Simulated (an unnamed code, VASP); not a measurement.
# WO2 in two plane-wave programs, part 2 of 2

Aim: how closely do two programs agree when they are given the same cell, functional and k mesh? The cell is taken from a series of runs on this material, whose earlier steps may have relaxed, scaled, displaced or heated it; both programs get it as it stands.

VASP 6.6.1 and the unnamed code.

So far: The starting structure; VASP: zone-centre phonons, LDA, pair 1.

## 3. The unnamed code: zone-centre phonons, LDA, pair 1

Level of this step: the unnamed code beside VASP: Kohn-Sham DFT, plane waves, LDA (unnamed code).

The unnamed code runs on its PAW soft_1 files.

The same cell, functional (in two slightly different forms), mesh and smearing now go to the unnamed code, which takes its cutoff from its data sets.

Input file input.yaml:

```yaml
crystal:
  lattice:
    - [2.9401941449, 0.0, 0.0]
    - [-1.4700970725, 2.5462828215, 0.0]
    - [0.0, 0.0, 28.308]
  atoms:
    - { symbol: W, position: [0.0, 0.0, 0.3532570298] }
    - { symbol: O, position: [0.3333333333, 0.6666666667, 0.3933355668] }
    - { symbol: O, position: [0.6666666667, 0.3333333333, 0.3131784928] }
  periodic: [true, true, false]
kpoints:
  mp_grid: { grid: [18, 18, 1] }
hamiltonian:
  xc: lda
  pseudopotentials: { kind: paw, paw: { folder: soft_1 }, xc_functional: pbe }
scf:
  occupations: { method: methfessel_paxton, width: 0.2 }
output:
  eigenvalues: true
phonons:
  method: dfpt
```

Launch:

```sh
> dft run input.yaml --threads 4 --pin off --max-ram 16384MiB --backend cpu --events-out ev --progress --plain --runs-dir out
```

Numbers of over 12 decimals in the logs are rounded to 6 here.

The log of the run:

```text
Warning: crystal.symmetry: narrowed to the stabiliser of the run's FFT grids — unitary ops 12 → 6. A phonons.method: dfpt run fills in the rows of the dynamical matrix that it does not solve by its symmetry operations, which is exact only for operations that map its FFT grids onto themselves: filled in by any other, the frequencies could depend on the order in which like atoms are typed, or, by more than the grids' own error, on where the crystal sits among the grids' points. Excluded: 6 operations. The run can therefore solve more perturbations, solve them on more k-points, or both, and cost more. [rest of the remark cut]
Engine: dft, x86_64-unknown-linux-gnu
Pseudopotentials: kind: paw
Pseudopotential: W, paw, valence charge 14, recommended cutoff 420 eV (normal), soft_1/W.paw
Pseudopotential: O, paw, valence charge 6, recommended cutoff 420 eV (normal), soft_1/O.paw
Functional definition: SPW92
  exchange = slater_x
  correlation = pw_c
Crystal: 3 atoms, lattice volume = 211.930 Å³
Basis set: ecut = 420 eV, 4103 PW (Γ), exchange–correlation on 40×40×384 points (8 copies of the dense FFT grid, shifted against one another)
Bands: 17, of which v1, the nominal top of the filled ones, is band 13 counted from 1 (12 counted from 0)
Symmetry: 12 space group operations
k-points: 91 of 324 (irreducible under 2 space group operations, time reversal used)
Non-local potential: W, projectors of the file, l = 0: 3, l = 1: 2, l = 2: 2, l = 3: 1
Non-local potential: O, projectors of the file, l = 0: 2, l = 1: 2, l = 2: 1
PAW form: soft (Blöchl's): semilocal exchange-correlation on the pseudo side does not see the compensation charge
PAW frozen core: W, regenerated for the run's functional, and the local potential with it (the file was generated under x = pbe(κ = 0.804, μ = 0.219515), c = pbe(β = 0.066725))
PAW frozen core: O, regenerated for the run's functional, and the local potential with it (the file was generated under x = pbe(κ = 0.804, μ = 0.219515), c = pbe(β = 0.066725))
PAW one-centre angular grid: W, 590 points (default); XC on 64 Gauss nodes
PAW one-centre angular grid: O, 110 points (default); XC on 64 Gauss nodes
Initial density: superposition of atomic densities (neutral atoms: chi_scale 0, normalization atom)
Initial wavefunctions: pseudopotential atomic-orbital guess
Functional: x = slater, c = lda
SCF iter   1: F=—  HF=-11243.346997 eV  |F-HF|=—  |Δ(HF+E_count)|=         —  Δρ=6.67e-2  dr2=1.03e1  ethr=3.10e-3  ⟨swp⟩=11.1  Hψ=13160  notcnv=0
preconditioner: auto → LDOS  [metal: Δε(μ)=0.055 eV  Ē_g=13.171 eV  σ=0.200 eV  W_gap=0.23  n_scr=16 (ndim 8)  ℏωp=10.8 eV  f_vac=0.802  D(μ)=1.18/eV (n_scr^D=8)  β→1.0]
SCF iter   2: F=—  HF=-11241.825740 eV  |F-HF|=—  |Δ(HF+E_count)|=    1.52e0  S|Δr|=    0.00e0  Δρ=5.33e-2  dr2=3.94e0  ethr=3.10e-3  ⟨swp⟩=5.6  Hψ=6351  notcnv=0
SCF iter   3: F=—  HF=-11240.925981 eV  |F-HF|=—  |Δ(HF+E_count)|=   9.00e-1  S|Δr|=    0.00e0  Δρ=8.44e-3  dr2=1.71e-1  ethr=3.10e-3  ⟨swp⟩=4.4  Hψ=5148  notcnv=0
SCF iter   4: F=—  HF=-11240.890662 eV  |F-HF|=—  |Δ(HF+E_count)|=   3.53e-2  S|Δr|=    0.00e0  Δρ=1.30e-3  dr2=2.52e-3  ethr=6.57e-4  ⟨swp⟩=2.7  Hψ=3107  notcnv=0
SCF iter   5: F=—  HF=-11240.891750 eV  |F-HF|=—  |Δ(HF+E_count)|=   1.09e-3  S|Δr|=    0.00e0  Δρ=3.16e-4  dr2=1.61e-4  ethr=9.68e-6  ⟨swp⟩=3.8  Hψ=3965  notcnv=0
SCF iter   6: F=—  HF=-11240.891859 eV  |F-HF|=—  |Δ(HF+E_count)|=   1.09e-4  S|Δr|=    0.00e0  Δρ=4.61e-5  dr2=2.71e-6  ethr=6.18e-7  ⟨swp⟩=3.7  Hψ=3349  notcnv=0
SCF iter   7: F=—  HF=-11240.891967 eV  |F-HF|=—  |Δ(HF+E_count)|=   1.08e-4  S|Δr|=    0.00e0  Δρ=1.12e-5  dr2=1.58e-7  ethr=1.04e-8  ⟨swp⟩=3.6  Hψ=3607  notcnv=0
SCF iter   8: F=—  HF=-11240.891969 eV  |F-HF|=—  |Δ(HF+E_count)|=   1.88e-6  S|Δr|=    0.00e0  Δρ=2.66e-6  dr2=1.95e-8  ethr=6.08e-10  ⟨swp⟩=3.7  Hψ=3725  notcnv=0
SCF iter   9: F=—  HF=-11240.891969 eV  |F-HF|=—  |Δ(HF+E_count)|=   7.79e-8  S|Δr|=    0.00e0  Δρ=5.00e-7  dr2=4.72e-10  ethr=7.50e-11  ⟨swp⟩=3.5  Hψ=3006  notcnv=0
SCF iter  10: F=-11240.891969 eV  HF=-11240.891969 eV  |F-HF|=6.00e-11  |Δ(HF+E_count)|=   5.44e-9  S|Δr|=    0.00e0  Δρ=7.86e-8  dr2=6.41e-12  ethr=1.00e-12  ⟨swp⟩=14.9  Hψ=16840  notcnv=0
SCF 1 converged in 10 iterations: F = -11240.891969 eV  dr2 = 6.41e-12
  greatest PAW one-centre occupation: 0.999 electrons in one spin orbital (limit 2), on the W atom at site 0 (counted from 0), in its partial waves of l = 0
DFPT response loops at Γ: preconditioner auto → none (partly filled bands, converged f_vac=0.815); β = 0.50; Broyden in place of MSR1
SCF converged after 10 iterations
Stability not checked: this state was not tested for a lower state beside it, because cold or Methfessel-Paxton smearing, or corrected tetrahedra, fill the levels in a way that the test cannot read (fill_not_monotonic; see scf.lower_state_search)
Free energy (F): -11240.891969 eV
Harris-Foulkes:  -11240.891969 eV  (|F-HF|=6.00e-11)
Internal energy: -11240.892254 eV  (E = F + TS)
E sigma→0 (E₀):  -11240.892040 eV
Entropy (-TS):   0.000286 eV (0.095 meV/atom)
Fermi energy:    -6.008891 eV
--- Per-component energies (eV) ---
  E_band       = -699.537219
  E_kinetic    = 754.830626
  E_local      = -50662.460018  (includes V_loc(G=0)·N_el)
  E_nonlocal   = 89.154792
  E_hartree    = 24891.688636
  E_xc         = -404.616871
  E_vxc        = -409.866585  (∫ρ·V_xc dr)
  E_paw        = -8626.923215  (= ΣΔE_a)
  E_vpaw       = -254.575069  (= ΣTr[D̂ρ^β])
  E_aug_tail   = 0.001767  (compensation charges beyond the density's cutoff)
  E_ewald      = 22716.954936
  E_core_change = 0.477092  (= ΣΔE_core)
  E_smearing   = 0.000286  (= −TS)
  E_closure    = -0.000000  (closes the sum)
  Σ components = -11240.891969   (vs F -11240.891969, Δ=0.00e0)
--- Band table (eV; the first three rows and the last of 91) ---
  k-point 0: bands = [... 9 lower, -10.4138, -9.7578, -9.7578, -6.5937, -6.5937, -4.9585, -2.6726, -1.3428]
  k-point 1: bands = [... 9 lower, -10.3327, -9.9774, -9.8465, -6.5826, -6.4809, -4.9505, -2.5174, -1.5267]
  k-point 2: bands = [... 9 lower, -10.5611, -10.1120, -10.0644, -6.5925, -6.1886, -4.9198, -2.1796, -1.7415]
  k-point 90: bands = [... 9 lower, -11.8015, -11.4045, -10.3403, -6.0407, -5.4541, -3.9723, -1.1469, -0.6554]
--- Phonons (Γ-DFPT): 6 representative perturbations + reference, on 91 of 324 k-points (Σ response iterations 34) ---
  ASR residual: 3.280e-5 → 0.000e0 eV/Å²; symmetrization residual: 9.948e-6 eV/Å²
  The last average, over the group as it would stand without the narrowing to the FFT grids, took up to 1.957e-7 eV/Å² of the zone centre's force constants
  ASR residual per site (eV/Å²): 3.28e-5 1.43e-5 1.46e-5
  Γ frequencies (cm⁻¹): 0.00 0.00 0.00 324.77 324.77 386.94 386.94 545.20 601.61
  non-analytic LO–TO correction: not included (Born effective charges unavailable; polar crystals: no LO–TO splitting at Γ)
```

It took 21 s on 4 threads of AMD EPYC 9R45 (Zen 5), shared host; peak memory 1.3 GiB.

## 4. Side by side

Known differences besides the potentials themselves: the two LDA forms differ slightly; the unnamed code cuts the interaction across the vacuum, VASP repeats the sheet with a dipole correction (LDIPOL); the data sets hold 26 valence electrons in the unnamed code (on its PAW soft_1 files) and 18 in VASP; the cutoff is 420 eV in the unnamed code and 600 eV in VASP; VASP's log shows a relativistic correction to its local exchange, the unnamed code's none. Total energies have different zeros and are not compared.

The two programs side by side:

| quantity | unnamed code | VASP | difference |
| --- | --- | --- | --- |
| frequency 8 of the sorted lists (cm⁻¹) | 545.2 | 611.8 | -66.6 |

That frequency is where the two lists differ most. Here are all the zone-centre modes by rising frequency (cm⁻¹; imaginary ones negative). Three are rigid translations and should lie at zero:

| program | modes |
| --- | --- |
| unnamed code | 0.0, 0.0, 0.0, 324.8, 324.8, 386.9, 386.9, 545.2, 601.6 |
| VASP | -36.3, -1.1, -1.1, 336.8, 336.8, 401.9, 401.9, 611.8, 614.5 |

Not compared: the zone-centre modes one by one (VASP has an acoustic mode far from zero). Where the cell holds vacuum, a pressure given here is an average over it and none of the material.

## 5. VASP: zone-centre phonons, LDA, pair 2

Second derivatives magnify differences that forces hide, and they need a tight electronic threshold.

Input file INCAR:

```
SYSTEM = WO2
PREC = Accurate
ENCUT = 600
EDIFF = 1E-08
NELM = 120
ISMEAR = 1
SIGMA = 0.2
LREAL = .FALSE.
ALGO = Normal
GGA = CA
NBANDS = 15
LASPH = .TRUE.
LORBIT = 11
LWAVE = .FALSE.
LCHARG = .FALSE.
ISIF = 2
LDIPOL = .TRUE.
IDIPOL = 3
DIPOL = 0.5 0.5 0.353
LVHAR = .TRUE.
IBRION = 8
GGA_COMPAT = .FALSE.
NELMDL = -8
KPAR = 2
```

Input file POSCAR:

```
WO2
1.0
    2.9687397191      0.0000000000      0.0000000000
   -1.4843698596      2.5710040139      0.0000000000
    0.0000000000      0.0000000000     28.3080000000
W O
1 2
Direct
    0.0000000000      0.0000000000      0.3532570298
    0.3333333333      0.6666666667      0.3927377283
    0.6666666667      0.3333333333      0.3137763313
```

Input file KPOINTS:

```
Automatic mesh
0
Gamma
18 18 1
0 0 0
```

PAW data sets: W and O (LDA family, release 64).

Launch:

```sh
> mpirun -np 2 vasp_std
```

The log of the run:

```text
[... set-up lines as in an earlier step ...]
 entering main loop
       N       E                     dE             d eps       ncg     rms          rms(c)
DAV:   1     0.172967187244E+03    0.17297E+03   -0.69495E+03  1142   0.981E+02
DAV:   2    -0.106199612030E+02   -0.18359E+03   -0.16997E+03  1924   0.207E+02
DAV:   3    -0.346343882989E+02   -0.24014E+02   -0.23689E+02  1580   0.975E+01
DAV:   4    -0.350768256532E+02   -0.44244E+00   -0.43908E+00  1460   0.155E+01
[...]
DAV:  27    -0.302726626456E+02   -0.47534E-07   -0.64931E-10  1080   0.961E-05    0.216E-05
DAV:  28    -0.302726626559E+02   -0.10300E-07   -0.75848E-11  1094   0.494E-05    0.174E-05
DAV:  29    -0.302726626594E+02   -0.34777E-08    0.35279E-11  1213   0.289E-05
   1 F= -.30272663E+02 E0= -.30272265E+02  d E =-.119160E-02
 Linear response reoptimize wavefunctions to high precision
DAV:   1    -0.302726626600E+02   -0.67371E-09    0.44764E-11  1283   0.124E-05
DAV:   2    -0.302726626601E+02   -0.50932E-10    0.57930E-11  1185   0.409E-06
 Linear response DOF=           4
 Linear response progress:
[...]
RMM:   9    -0.349037947019E+00   -0.20051E-06    0.15811E-07  8936   0.155E-04    0.360E-05
RMM:  10    -0.349037999891E+00   -0.52871E-07   -0.35264E-08  8839   0.470E-05    0.201E-05
RMM:  11    -0.349037990283E+00    0.96074E-08    0.53678E-09  9251   0.191E-05    0.254E-06
 first order change of Fermi-energy   0.53153E-04
 force on displaced ion       2 direction 1 :  -6.974  -0.054   0.034
 Linear response progress:
  Degree of freedom:   4/  4
       N       E                     dE             d eps       ncg     rms          rms(c)
RMM:   1    -0.424003914188E+00   -0.42400E+00    0.15728E-01  2592   0.457E+00
RMM:   2    -0.385721312812E+00    0.38283E-01   -0.16465E-02  1884   0.104E+00    0.601E-01
RMM:   3    -0.385460984075E+00    0.26033E-03   -0.98384E-03  1838   0.604E-01    0.385E-01
RMM:   4    -0.384890969020E+00    0.57002E-03   -0.32593E-03  1883   0.372E-01    0.241E-01
[...]
RMM:  17    -0.385522969228E+00    0.59756E-06    0.42466E-08  2034   0.736E-05    0.445E-06
RMM:  18    -0.385522708030E+00    0.26120E-06   -0.95098E-09  2057   0.652E-05    0.207E-06
RMM:  19    -0.385522703006E+00    0.50240E-08    0.79818E-09  1949   0.253E-05    0.154E-06
 first order change of Fermi-energy  -0.23729E+01
 force on displaced ion       2 direction 3 :  -0.000  -0.000 -19.797
 Linear response finished
```

Hardware: 2 MPI ranks of Intel Xeon Platinum 8488C (Sapphire Rapids), shared host.

OUTCAR, selected parts (step 5):

```text
  Total       -3.1654308     -3.1654308      0.1631385      0.0000000      0.0000000      0.0000000
  in kB      -23.4724995    -23.4724995      1.2097148      0.0000000      0.0000000      0.0000000
  external PRESSURE =     -15.2450947 kB  Pullay stress =       0.0000000 kB

 POSITION                                       TOTAL-FORCE (eV/Angst)
 -----------------------------------------------------------------------------------
      0.00000      0.00000     10.00000         0.000000     -0.000000     -0.000000
     -0.00000      1.71400     11.11762        -0.000000      0.000000      0.110940
      1.48437      0.85700      8.88238         0.000000     -0.000000     -0.110940
 -----------------------------------------------------------------------------------
    total drift:                                0.000000      0.000000     -0.000039

[... 1 part as in an earlier step ...]

[... 1 further part left out ...]
```

## 6. The unnamed code: zone-centre phonons, LDA, pair 2

The same cell, functional (in two slightly different forms), mesh and smearing now go to the unnamed code, which takes its cutoff from its data sets.

The cell is taken from a series of runs on this material, whose earlier steps may have relaxed, scaled, displaced or heated it; both programs get it as it stands.

input.yaml, the sections that differ from step 3:

```yaml
crystal:
  lattice:
    - [2.9687397191, 0.0, 0.0]
    - [-1.4843698596, 2.5710040139, 0.0]
    - [0.0, 0.0, 28.308]
  atoms:
    - { symbol: W, position: [0.0, 0.0, 0.3532570298] }
    - { symbol: O, position: [0.3333333333, 0.6666666667, 0.3927377283] }
    - { symbol: O, position: [0.6666666667, 0.3333333333, 0.3137763313] }
  periodic: [true, true, false]
# kpoints, hamiltonian, scf, output, phonons: as in step 3
```

Launch:

```sh
> dft run input.yaml --threads 4 --pin off --max-ram 16384MiB --backend cpu --events-out ev --progress --plain --runs-dir out
```

The log of the run:

```text
[...]
Crystal: 3 atoms, lattice volume = 216.065 Å³
Basis set: ecut = 420 eV, 4127 PW (Γ), exchange–correlation on 40×40×384 points (8 copies of the dense FFT grid, shifted against one another)
Bands: 17, of which v1, the nominal top of the filled ones, is band 13 counted from 1 (12 counted from 0)
Symmetry: 12 space group operations
[...]
k-point 2: bands = [... 9 lower, -10.5301, -10.0487, -10.0453, -6.5305, -6.1580, -4.7732, -2.1921, -1.7086]
  k-point 90: bands = [... 9 lower, -11.6984, -11.3333, -10.2667, -5.9598, -5.3727, -4.1122, -1.1722, -0.7416]
[...]
ASR residual: 3.176e-5 → 0.000e0 eV/Å²; symmetrization residual: 1.357e-5 eV/Å²
[...]
ASR residual per site (eV/Å²): 3.18e-5 1.18e-5 1.16e-5
  Γ frequencies (cm⁻¹): 0.00 0.00 0.00 308.86 308.86 371.38 371.38 532.84 584.75
[...]
[key lines of the parts left out:]
SCF converged after 12 iterations
Free energy (F): -11240.833763 eV
Fermi energy:    -5.942512 eV
```

It took 22 s on 4 threads of AMD EPYC 9R45 (Zen 5), shared host; peak memory 1.3 GiB.

## 7. Differences

What differs besides the data sets and the points named for the pairs above, as far as they apply: the data sets hold 26 valence electrons in the unnamed code (on its PAW soft_1 files) and 18 in VASP. Total energies have different zeros and are not compared.

Both answers:

| quantity | unnamed code | VASP | difference |
| --- | --- | --- | --- |
| frequency 8 of the sorted lists (cm⁻¹) | 532.8 | 594.8 | -62.0 |

That frequency is where the two lists differ most. Here are all the zone-centre modes by rising frequency (cm⁻¹; imaginary ones negative). Three are rigid translations and should lie at zero:

| program | modes |
| --- | --- |
| unnamed code | 0.0, 0.0, 0.0, 308.9, 308.9, 371.4, 371.4, 532.8, 584.8 |
| VASP | -35.9, -1.3, -1.3, 320.7, 320.7, 387.0, 387.0, 594.8, 598.4 |

Not compared: the zone-centre modes one by one (VASP has an acoustic mode far from zero). Where the cell holds vacuum, a pressure given here is an average over it and none of the material.

## 8. Results

* difference in frequency 8 of the sorted lists (zone-centre phonons, LDA, pair 1): -67 cm⁻¹
* difference in frequency 8 of the sorted lists (zone-centre phonons, LDA, pair 2): -62 cm⁻¹

In words: The difference in frequency 8 of the sorted lists is -67 cm⁻¹ (zone-centre phonons, LDA, pair 1). The data sets hold unlike numbers of valence electrons (26 in the unnamed code and 18 in VASP), so part of the differences may come from the potentials. What causes the difference of the zone-centre phonons, LDA, pair 1 pair stays open here. What causes the difference of the zone-centre phonons, LDA, pair 2 pair stays open here. 1 further pair of this series is not shown here. Such differences can come from data sets, numerical settings and the points named under the comparisons, not from the functional's error against experiment.

## Rerun: the dipole correction in a response run

The input of VASP's phonon run in step 5 combines linear response (IBRION = 8) with the dipole correction (LDIPOL). VASP doesn't warn of that, but in this version the combination can spoil the modes that move atoms along the normal. The modes show it: a free slab can be moved in any direction at no cost, so three of them must be zero, yet only two lie within 10 cm⁻¹ of zero.

The rerun leaves the dipole correction out. Changes to INCAR:

```diff
-LDIPOL = .TRUE.
-IDIPOL = 3
-DIPOL = 0.5 0.5 0.353
-LVHAR = .TRUE.
-KPAR = 2
+KPAR = 4
```

KPAR shares the k points among the ranks. The runs side by side:

| run | LDIPOL |
| --- | --- |
| first run | on |
| rerun | off |
| finite displacements | on |

The modes in cm⁻¹, with imaginary ones negative and each column sorted, so that a row need not be the same vibration throughout:

| no. | first run | rerun | finite displacements | unnamed code, unchanged |
| --- | --- | --- | --- | --- |
| 1 | -35.9 | -1.3 | -0.3 | 0.0 |
| 2 | -1.3 | -1.3 | -0.2 | 0.0 |
| 3 | -1.3 | -0.3 | -0.2 | 0.0 |
| 4 | 320.7 | 320.7 | 323.1 | 308.9 |
| 5 | 320.7 | 320.7 | 323.1 | 308.9 |
| 6 | 387.0 | 387.0 | 384.0 | 371.4 |
| 7 | 387.0 | 387.0 | 384.0 | 371.4 |
| 8 | 594.8 | 538.6 | 541.9 | 532.8 |
| 9 | 598.4 | 592.5 | 592.6 | 584.8 |

Finite displacements (IBRION = 6) are an independent check, and do work with the dipole correction. Row by row, the rerun and that check differ by at most 3.3 cm⁻¹. The first run was on 2 MPI ranks of Intel Xeon Platinum 8488C (Sapphire Rapids), shared host. The new runs used another build of VASP 6.6.1, on 4 MPI ranks of AMD EPYC (Zen 5) in a virtual machine, shared host.

Other runs of this study shared this setting, and were rerun too (modes are numbered from the lowest):

| run | quantity | first | rerun |
| --- | --- | --- | --- |
| LDA phonon run, first cell vector 2.940 Å | mode 1 (cm⁻¹) | -36.3 | -1.1 |
|  | mode 8 (cm⁻¹) | 611.8 | 552.0 |

Row by row, the first run and the rerun differ most at no. 1 (-35.9 against -1.3 cm⁻¹) and no. 8 (594.8 against 538.6 cm⁻¹). Row by row, the rerun and the unnamed code differ most at no. 4 (320.7 against 308.9 cm⁻¹), no. 6 (387.0 against 371.4 cm⁻¹) and no. 7 (387.0 against 371.4 cm⁻¹). These values supersede the first ones. Other numbers and conclusions above still rest on the first settings, and may be off too.

[Lines on the potential files, build, host, timing and source positions are cut from VASP's logs without a mark.]

[Logs are printed without paths, hosts, clocks, repeated set-up lines and the standing remarks that a program may print on its own settings, such as how far it seeks lower states.]

[Hosts, paths, dates, database ids (printed as entryN), source tags and the programs' standing remarks are cut or masked in the printed files.]

[VASP runs that did not converge can be left out without a line of their own.]
